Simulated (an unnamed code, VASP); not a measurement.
One calculation of Ge3N, two programs

```xyz
4
Lattice="0.0000 3.4144 3.4144 3.4144 0.0000 3.4144 3.4144 3.4144 0.0000" Properties=species:S:1:pos:R:3 pbc="T T T"
Ge    0.0000    0.0000    0.0000
Ge    1.7072    1.7072    1.7072
Ge    5.1215    5.1215    5.1215
N     3.4144    3.4144    3.4144
```

Alike in both runs: task relaxation of cell and atoms; functional PBE; k mesh 4 × 4 × 4; occupations gaussian, width 0.1 eV; no spin polarisation.

```csv
,VASP,unnamed code
version,VASP 6.6.1,unnamed code
potentials or method,"VASP PAW PBE potentials, release 64 (Ge_d, N), cutoff 600 eV","scalar-relativistic, plane waves, PAW"
valence electrons in the cell,47,47
```

```csv
,VASP,unnamed code,unnamed code less VASP
"gap on the k mesh at the Fermi level, each at its own relaxed structure (eV)",none,none,-
relaxed volume (Å³/atom),15.35,15.35,+0.004
relaxed length of the cell vector where the two differ most in proportion (Å),4.428,4.428,+0.0004
```

A gap of «none» marks a metal or a gap that the smearing closes.

The k mesh is coarse, so the values compare programs but aren't converged. Noted on VASP's run: the volume moved by over 15 %; too few bands were computed for a metal, which may touch its energy and stress.

How long it took:

|  | VASP | unnamed code |
| --- | --- | --- |
| wall time | not given | 7.6 s |
| run on | 1 core | 1 thread |
| processor | Intel Xeon 8259CL | Intel Xeon at 2.7 GHz |
| launch command | `mpirun -np 1 vasp_std > vasp.out` | `dft run input.yaml --threads 1 --pin off --max-ram 2560MiB --backend cpu --events-out ev --progress --plain --runs-dir out` |

Each run was timed once on a host shared with other jobs, which can slow it. The unnamed code's time covers its whole relaxation, of 6 steps. The unnamed code was a development build. These times show the scale of the cost.

Refining the calculation:

There is a warning in the output of the VASP run above:

```
Your highest band is occupied at some k-points! Unless you are
performing a calculation for an insulator or semiconductor, without
unoccupied bands, you have included TOO FEW BANDS!! Please increase
the parameter NBANDS in file INCAR to ensure that the highest band
is unoccupied at all k-points. It is always recommended to include
a few unoccupied bands to accelerate the convergence of
molecular-dynamics runs (even for insulators or semiconductors),
since the presence of unoccupied bands improves wavefunction
prediction and helps to suppress 'band-crossings'.
```

With 28 bands the highest one wasn't always empty. A run without an empty band can't tell whether further states should be occupied, and if they should, its results are off.

So the calculation was run again with this line in the INCAR, all else as before:

```
NBANDS = 40
```

The warning no longer appears.

|  | first run | second run |
| --- | --- | --- |
| relaxed volume per atom (Å³) | 15.35 | 15.35 |
| relaxed length of the first cell vector (Å) | 4.428 | 4.428 |

Here the values hardly move, which could only be known by checking.

Both runs used VASP 6.6.1, the later one in a build with local bug fixes.
